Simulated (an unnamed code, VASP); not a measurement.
# Cross-check of WO2 between VASP and the unnamed code

One calculation is typed for both programs; each brings its own data sets. How far apart do they land? Of the first pair: The structure shown is the start of the unnamed-code relaxation below; VASP solves that cell, so the two are compared at the walk's first step.

Program: the unnamed code. Level of theory: plane waves, with VASP 6.6.1 beside it; PBE. Results are calculated unless marked as measured.

### Step 1. The structure

The cell holds 3 atoms: 1 W and 2 O. Its edges and angles: a = 2.580 Å, b = 2.580 Å, c = 28.871 Å, α = 90.0°, β = 90.0°, γ = 120.0°. Vacuum lies along c. The height across the vacuum is the one that the program set for its solve, not the one typed.

### Step 2. The unnamed code: relaxation, PBE

The unnamed code runs on its default PAW (the set named soft_2) files.

The two programs are compared at the cell with which this relaxation starts, whose forces are those of its first step.

input.yaml reads:

```yaml
crystal:
  lattice:
    - [2.57990323, 0.0, 0.0]
    - [-1.28995161, 2.23426173, 0.0]
    - [0.0, 0.0, 19.125]
  atoms:
    - { symbol: W, position: [0.0, 0.0, 0.5] }
    - { symbol: O, position: [0.33333333, 0.66666667, 0.43371811] }
    - { symbol: O, position: [0.33333333, 0.66666667, 0.56628189] }
  periodic: [true, true, false]
kpoints:
  mp_grid: { grid: [12, 12, 1] }
scf:
  occupations: { method: fermi_dirac, width: 0.05 }
hamiltonian:
  xc: pbe
  pseudopotentials: { kind: paw }
output:
  forces: true
  stress: true
relax:
  f_tol: 0.02
  max_steps: 50
  cell: {}
```

Started as:

```bash
$ dft run input.yaml --threads 4 --pin off --max-ram 8192MiB --backend cpu --events-out ev --progress --plain --runs-dir out
```

Some long numbers in the logs are rounded to 6 decimals here.

The log of the run:

```text
Warning: crystal.periodic: the lattice vector that does not repeat stood 0.000° off the slab's normal, 19.125 Å along it as the deck builds it. The run solves the slab on a vector along the normal, 28.871 Å long, with every atom where it was (on the deck's vector they left 16.59 Å outside them, and the widest stretch free of ions among them is 1.27 Å). A fractional position that the run reports is one of the run's ce [...]
crystal.periodic: the lattice vector that does not repeat stood 0.000° off the slab's normal, 19.125 Å along it as the deck builds it. The run solves the slab on a vector along the normal, 28.871 Å long, with every atom where it was (on the deck's vector they left 16.59 Å outside them, and the widest stretch free of ions among them is 1.27 Å). A fractional position that the run reports is one of the run's cell, which [...]
Engine: dft, x86_64-unknown-linux-gnu
Pseudopotentials: kind: paw
Pseudopotential: W, paw, valence charge 14, recommended cutoff 420 eV (normal), W.paw
Pseudopotential: O, paw, valence charge 6, recommended cutoff 420 eV (normal), O.paw
Functional definition: PBE
  parameter kappa = 0.804
  parameter beta = 0.066725
  exchange = pbe_x(kappa = kappa, mu = beta*pi^2/3)
  correlation = pbe_c(beta = beta)
Crystal: 3 atoms, lattice volume = 166.415 Å³
Basis set: ecut = 420 eV, 3331 PW (Γ), exchange–correlation on 36×36×400 points (8 copies of the dense FFT grid, shifted against one another)
Bands: 17, of which v1, the nominal top of the filled ones, is band 13 counted from 1 (12 counted from 0)
Symmetry: 12 space group operations
Space group: P-6m2 (ITA 187), of the structure as read, at distance tolerance 5.5e-5 Å
k-points: 19 of 144 (time reversal used)
Non-local potential: W, projectors of the file, l = 0: 3, l = 1: 2, l = 2: 2, l = 3: 1
Non-local potential: O, projectors of the file, l = 0: 2, l = 1: 2, l = 2: 1
PAW form: soft (Blöchl's): semilocal exchange-correlation on the pseudo side does not see the compensation charge
PAW one-centre angular grid: W, 590 points (default); XC on 64 Gauss nodes
PAW one-centre angular grid: O, 110 points (default); XC on 64 Gauss nodes
Initial density: superposition of atomic densities (neutral atoms: chi_scale 0, normalization atom), corrected by the library's trained network
Initial wavefunctions: pseudopotential atomic-orbital guess
Functional: x = pbe(κ = 0.804, μ = 0.219515), c = pbe(β = 0.066725)
SCF iter   1: F=—  HF=-11518.940789 eV  |F-HF|=—  |Δ(HF+E_count)|=         —  Δρ=7.23e-3  dr2=9.35e-2  ethr=1.77e-3  ⟨swp⟩=15.9  Hψ=3506  notcnv=0
preconditioner: auto → Resta (q_TF=auto, 2.002 Å⁻¹)  ε∞=1.8  [insulator: Δε(μ)=2.821 eV  Ē_g=13.260 eV  σ=0.050 eV  W_gap=1.00  n_scr=18 (ndim 8)  ℏωp=12.2 eV  f_vac=0.808  D(μ)=0.00/eV (n_scr^D=0)  ε∞_Penn≈1.8  vacuum switching on, ρ_ref=1.3e-2 e/Å³]
[...]
SCF iter   6: F=—  HF=-11520.515325 eV  |F-HF|=—  |Δ(HF+E_count)|=   1.81e-5  Δρ=9.28e-6  dr2=5.33e-8  ethr=7.56e-9  ⟨swp⟩=3.8  Hψ=806  notcnv=0
SCF iter   7: F=—  HF=-11520.515326 eV  |F-HF|=—  |Δ(HF+E_count)|=   7.56e-7  Δρ=2.75e-6  dr2=1.56e-8  ethr=2.05e-10  ⟨swp⟩=4.5  Hψ=901  notcnv=0
SCF iter   8: F=—  HF=-11520.515326 eV  |F-HF|=—  |Δ(HF+E_count)|=   3.37e-8  Δρ=7.78e-7  dr2=1.13e-9  ethr=5.99e-11  ⟨swp⟩=3.8  Hψ=764  notcnv=0
SCF iter   9: F=-11520.515326 eV  HF=-11520.515326 eV  |F-HF|=1.09e-11  |Δ(HF+E_count)|=  1.33e-10  Δρ=7.17e-8  dr2=1.22e-11  ethr=1.00e-12  ⟨swp⟩=11.4  Hψ=3143  notcnv=0
SCF 6 converged in 9 iterations: F = -11520.515326 eV  dr2 = 1.22e-11
relax step   6: F+E_penalty+E_count = -11520.51532612 eV  Δ(F+E_penalty+E_count) = -8.642e-2 eV  max|allowed force component| = 2.102e-2 eV/Å  Δτ_max = 0.0000 Å  P = +2.076 N/m  Ω = 198.567 Å³  fix = [c, alpha, beta]  reactions: c +0.000 N/m  stress off target by 2.08e0 N/m on what of the cell is left free  SCF on the basis re-selected at this cell (its energy is not comparable with the rows above)  (9 SCF iters)
[...]
relax step   7: F+E_penalty+E_count = -11520.51859991 eV  Δ(F+E_penalty+E_count) = -3.274e-3 eV  max|allowed force component| = 1.754e-3 eV/Å  Δτ_max = 0.0031 Å  P = +0.244 N/m  Ω = 200.551 Å³  energy of the carried Pulay correction = -1.610e-3 eV  fix = [c, alpha, beta]  reactions: c +0.000 N/m  (5 SCF iters, dr2 threshold 3.00e-7 eV, accepted)
[...]
relax step   8: F+E_penalty+E_count = -11520.51844070 eV  Δ(F+E_penalty+E_count) = +1.592e-4 eV  max|allowed force component| = 3.392e-3 eV/Å  Δτ_max = 0.0007 Å  P = +0.011 N/m  Ω = 200.827 Å³  energy of the carried Pulay correction = -1.844e-3 eV  fix = [c, alpha, beta]  reactions: c +0.000 N/m  (5 SCF iters, dr2 threshold 9.46e-8 eV, accepted)
[...]
relax step   9: F+E_penalty+E_count = -11520.52035631 eV  Δ(F+E_penalty+E_count) = -1.916e-3 eV  max|allowed force component| = 3.792e-3 eV/Å  Δτ_max = 0.0000 Å  P = +0.028 N/m  Ω = 200.827 Å³  fix = [c, alpha, beta]  reactions: c +0.000 N/m  stress off target by 2.77e-2 N/m on what of the cell is left free  SCF on the basis re-selected at this cell (its energy is not comparable with the rows above)  (7 SCF iters)
basis re-selected at this cell: Δ(F+E_penalty+E_count) = -1.916e-3 eV, ΔP = +0.017 N/m vs the last step (what re-selecting the basis moved, of the pressure what is left beyond the Pulay correction that the steps carried, after the strain that the cell walked since its last selection, with what the two solves' SCF thresholds leave and, on support functions, any second-order correction that the steps lacked; it is no m [...]
SCF converged after 7 iterations
Free energy (F): -11520.520356 eV
Harris-Foulkes:  -11520.520356 eV  (|F-HF|=3.96e-8)
Internal energy: -11520.520356 eV  (E = F + TS)
E sigma→0 (E₀):  -11520.520356 eV
Entropy (-TS):   -0.000000 eV (-0.000 meV/atom)
Fermi energy:    -5.650908 eV
--- Per-component energies (eV) ---
  E_band       = -703.300788
  E_kinetic    = 800.105134
  E_local      = -55086.297240  (includes V_loc(G=0)·N_el)
  E_nonlocal   = 94.453163
  E_hartree    = 27055.103900
  E_xc         = -414.205124
  E_vxc        = -426.648790  (∫ρ·V_xc dr)
  E_paw        = -8877.489778  (= ΣΔE_a)
  E_vpaw       = -195.125657  (= ΣTr[D̂ρ^β])
  E_aug_tail   = 0.004752  (compensation charges beyond the density's cutoff)
  E_ewald      = 24907.804837
  E_smearing   = -0.000000  (= −TS)
  E_closure    = 0.000000  (closes the sum)
  Σ components = -11520.520356   (vs F -11520.520356, Δ=0.00e0)
--- Forces (eV/Å), atoms counted from 1 ---
  atom   1  W      0.00000000    -0.00000000    -0.00000000
  atom   2  O      0.00000000    -0.00000000    -0.00379250
  atom   3  O      0.00000000    -0.00000000     0.00379250
  max |Σ_I F_I| component: 8.33e-17 eV/Å
--- 2D stress c σ (N/m, compression-positive) ---
        0.027671       0.000000      -0.000000
        0.000000       0.027671       0.000000
       -0.000000       0.000000       0.000000
  P = ½ c Tr σ = 0.0277 N/m
--- Relaxed structure (7 steps of the walk, 7 accepted, 2 SCFs on fresh bases) ---
  F+E_penalty+E_count = -11520.52035631 eV   max|allowed force component| = 3.792e-3 eV/Å   (the final SCF, on the basis selected at the relaxed cell)
  cell:  # Å, volume = 200.8265 Å³
    - [2.834116, -3.1711995996958588e-9, 0]
    - [-1.417058, 2.454416, 0]
    - [0, 0, 28.870564585]
  atoms:
    - { symbol: W, position: [-4.11193674528733e-18, 0, 0.331220] }
    - { symbol: O, position: [0.333333, 0.666667, 0.288416] }
    - { symbol: O, position: [0.333333, 0.666667, 0.374024] }
```

Wall time 21 s (4 threads of Intel Xeon Platinum 8488C (Sapphire Rapids), shared host); peak memory 0.49 GiB.

### Step 3. VASP: single point, PBE, start cell, pair 1

The same cell, functional, mesh and smearing now go to VASP, with its own data sets.

Lines of VASP's logs that name or quote its potential files are left out.

INCAR reads:

```
SYSTEM = WO2
PREC = Accurate
ENCUT = 520
EDIFF = 1E-06
NELM = 120
ISMEAR = -1
SIGMA = 0.05
LREAL = .FALSE.
ALGO = Normal
GGA = PE
NBANDS = 15
LASPH = .TRUE.
LORBIT = 11
LWAVE = .FALSE.
LCHARG = .FALSE.
ISIF = 2
LDIPOL = .TRUE.
IDIPOL = 3
DIPOL = 0.5 0.5 0.331
LVHAR = .TRUE.
GGA_COMPAT = .FALSE.
EFERMI = MIDGAP
NELMDL = -8
KPAR = 2
```

POSCAR reads:

```
WO2
1.0
    2.5799030000      0.0000000000      0.0000000000
   -1.2899520000      2.2342620000      0.0000000000
    0.0000000000      0.0000000000     28.8705650000
W O
1 2
Direct
    0.0000000000      0.0000000000      0.3312197042
    0.3333333333      0.6666666667      0.2873119733
    0.3333333333      0.6666666667      0.3751274352
```

KPOINTS reads:

```
Automatic mesh
0
Gamma
12 12 1
0 0 0
```

Potentials, in the order of the species: W and O (PBE family, release 64).

Started as:

```bash
$ mpirun -np 2 vasp_std
```

The log of the run:

```text
[banner, memory and clock lines left out]
running    2 mpi-ranks, on    1 nodes
 distrk:  each k-point on    1 cores,    2 groups
 distr:  one band on    1 cores,    1 groups

 POSCAR found type information on POSCAR W O
 POSCAR found :  2 types and       3 ions
 LDA part: xc-table for (Slater+PW92), standard interpolation
 POSCAR, INCAR and KPOINTS ok, starting setup
 FFT: planning ... GRIDC
 FFT: planning ... GRID_SOFT
 FFT: planning ... GRID
 WAVECAR not read
 entering main loop
       N       E                     dE             d eps       ncg     rms          rms(c)
DAV:   1     0.170582618254E+03    0.17058E+03   -0.71604E+03   601   0.903E+02
DAV:   2    -0.130868629501E+02   -0.18367E+03   -0.16790E+03   971   0.233E+02
DAV:   3    -0.306321767725E+02   -0.17545E+02   -0.17411E+02   780   0.903E+01
DAV:   4    -0.308291970772E+02   -0.19702E+00   -0.19659E+00   696   0.113E+01
DAV:   5    -0.308318540741E+02   -0.26570E-02   -0.26555E-02   773   0.111E+00
DAV:   6    -0.308319126898E+02   -0.58616E-04   -0.58614E-04   717   0.158E-01
DAV:   7    -0.308319146225E+02   -0.19327E-05   -0.19326E-05   772   0.230E-02
DAV:   8    -0.308319147004E+02   -0.77927E-07   -0.77862E-07   621   0.435E-03    0.537E+01
DAV:   9    -0.274403297331E+02    0.33916E+01   -0.12824E+01   794   0.353E+01    0.207E+01
DAV:  10    -0.273026607865E+02    0.13767E+00   -0.27552E+00   766   0.187E+01    0.162E+01
DAV:  11    -0.270464273560E+02    0.25623E+00   -0.43277E-01   780   0.768E+00    0.316E+00
DAV:  12    -0.270477849329E+02   -0.13576E-02   -0.50825E-02   675   0.182E+00    0.109E+00
DAV:  13    -0.270476768805E+02    0.10805E-03   -0.57257E-04   808   0.201E-01    0.817E-01
DAV:  14    -0.270474706931E+02    0.20619E-03   -0.66537E-04   710   0.195E-01    0.298E-01
[...]
DAV:  18    -0.270476711538E+02   -0.88599E-04   -0.25779E-05   612   0.203E-02    0.189E-02
DAV:  19    -0.270476926700E+02   -0.21516E-04   -0.19951E-06   700   0.820E-03    0.104E-02
DAV:  20    -0.270477296832E+02   -0.37013E-04   -0.13829E-06   557   0.575E-03    0.589E-03
DAV:  21    -0.270477418714E+02   -0.12188E-04   -0.33476E-07   657   0.271E-03    0.982E-04
DAV:  22    -0.270477541122E+02   -0.12241E-04   -0.58507E-07   548   0.276E-03    0.264E-03
DAV:  23    -0.270477577574E+02   -0.36451E-05   -0.13539E-07   621   0.127E-03    0.653E-04
DAV:  24    -0.270477596120E+02   -0.18546E-05   -0.41819E-08   579   0.841E-04    0.134E-04
DAV:  25    -0.270477602183E+02   -0.60628E-06   -0.65624E-09   607   0.450E-04
   1 F= -.27047760E+02 E0= -.27047760E+02  d E =-.162259E-12
```

From OUTCAR (step 3):

```text
ion  position               nearest neighbor table
   1  0.000  0.000  0.331-   2 1.96   3 1.96   2 1.96   3 1.96   2 1.96   3 1.96
   2  0.333  0.667  0.287-   1 1.96   1 1.96   1 1.96
   3  0.333  0.667  0.375-   1 1.96   1 1.96   1 1.96

  LATTYP: Found a hexagonal cell.
 ALAT       =     2.5799030000
 C/A-ratio  =    11.1905622033

 Subroutine GETGRP returns: Found 12 space group operations
 (whereof  6 operations were pure point group operations)

The static configuration has the point symmetry C_3v.
 The point group associated with its full space group is D_3h.

 Found     19 irreducible k-points:

   k-points           NKPTS =     19   k-points in BZ     NKDIM =     19   number of bands    NBANDS=     15

   dimension x,y,z NGX =    20 NGY =   20 NGZ =  216
   dimension x,y,z NGXF=    40 NGYF=   40 NGZF=  432

   ENCUT  =  520.0 eV  38.22 Ry    6.18 a.u.   4.80  4.80 53.68*2*pi/ulx,y,z

   NELECT =      18.0000    total number of electrons

 k-points in reciprocal lattice and weights: Automatic mesh
   0.00000000  0.00000000  0.00000000       0.007
   0.08333333 -0.00000000  0.00000000       0.042
   0.16666667  0.00000000  0.00000000       0.042
   0.25000000  0.00000000  0.00000000       0.042
   0.33333333  0.00000000  0.00000000       0.042
   0.41666667  0.00000000  0.00000000       0.042
   0.50000000  0.00000000  0.00000000       0.021
   0.08333333  0.08333333  0.00000000       0.042
   0.16666667  0.08333333  0.00000000       0.083
[...]
0.33333333  0.25000000  0.00000000       0.083
   0.33333333  0.33333333  0.00000000       0.014

 dipolmoment           0.000000      0.000000      0.000005 electrons x Angstroem

 average (electrostatic) potential at core
       1 -50.6712       2 -80.9729       3 -80.9729

 E-fermi :  -3.6919

 k-point     1 :       0.0000    0.0000    0.0000
  band No.  band energies     occupation
    ...
      5     -10.1466      2.00000
      6      -8.4580      2.00000
      7      -8.3707      2.00000
      8      -8.3707      2.00000
      9      -5.1003      2.00000
     10      -2.2199      0.00000
     11      -2.2199      0.00000
     12       0.0052      0.00000
     13       0.0052      0.00000
     14       0.7828      0.00000
    ...

 k-point     2 :       0.0833   -0.0000    0.0000
  band No.  band energies     occupation
    ...
      5      -9.9397      2.00000
      6      -9.1918      2.00000
      7      -8.5603      2.00000
      8      -7.8438      2.00000
      9      -5.1989      2.00000
     10      -2.2658      0.00000
     11      -2.1513      0.00000
     12      -0.1481      0.00000
     13       0.2258      0.00000
     14       1.3263      0.00000
    ...

 k-point     3 :       0.1667    0.0000    0.0000
  band No.  band energies     occupation
    ...
      5      -9.9841      2.00000
      6      -9.3967      2.00000
      7      -9.0305      2.00000
      8      -7.6697      2.00000
      9      -5.6957      2.00000
     10      -2.1112      0.00000
     11      -1.8777      0.00000
     12      -0.2596      0.00000
     13       0.7691      0.00000
     14       2.4753      0.00000
    ...

  Total       19.1999032     19.1999112      5.7337952     -0.0000043      0.0000000      0.0000000
  in kB      184.8488963    184.8489728     55.2026588     -0.0000414      0.0000000      0.0000000
  external PRESSURE =     141.6335093 kB  Pullay stress =       0.0000000 kB

  energy-cutoff  :      520.00
  volume of cell :      166.42
      direct lattice vectors                 reciprocal lattice vectors
     2.579903000  0.000000000  0.000000000     0.387611472  0.223787628  0.000000000
    -1.289952000  2.234262000  0.000000000     0.000000000  0.447575083  0.000000000
     0.000000000  0.000000000 28.870565000     0.000000000  0.000000000  0.034637355

 POSITION                                       TOTAL-FORCE (eV/Angst)
 -----------------------------------------------------------------------------------
      0.00000      0.00000      9.56250        -0.000000      0.000000      0.000000
     -0.00000      1.48951      8.29486        -0.000000     -0.000000     -2.286402
     -0.00000      1.48951     10.83014         0.000000     -0.000000      2.286402
 -----------------------------------------------------------------------------------
    total drift:                               -0.000019     -0.000020      0.000066

  FREE ENERGIE OF THE ION-ELECTRON SYSTEM (eV)
  ---------------------------------------------------
  free  energy   TOTEN  =       -27.0477602183 eV

  energy  without entropy=      -27.0477602183  energy(sigma->0) =      -27.04776022

 vacuum level on the upper side and lower side of the slab         2.234         2.234

 total charge
# of ion       s       p       d       tot
------------------------------------------
    1        0.748   1.237   4.954   6.939
    2        1.594   3.501   0.000   5.095
    3        1.594   3.501   0.000   5.095
--------------------------------------------------
tot          3.937   8.239   4.954  17.130

[... 3 further parts left out ...]
```

This run has no spin polarisation, so a moment on W, if there is one, isn't seen. The gap is read on the k-mesh alone, so it is an upper bound where the band edges lie off the mesh. The data set W keeps the semicore shell frozen, which is cheaper and a little less accurate.

(Continued in part 2 of 2.)

[Lines on the potential files, build, host, timing and source positions are cut from VASP's logs without a mark.]

[Logs are printed without paths, hosts, clocks, repeated set-up lines and the standing remarks that a program may print on its own settings, such as how far it seeks lower states.]

[Hosts, paths, dates, database ids (printed as entryN), source tags and the programs' standing remarks are cut or masked in the printed files.]

[VASP runs that did not converge can be left out without a line of their own.]
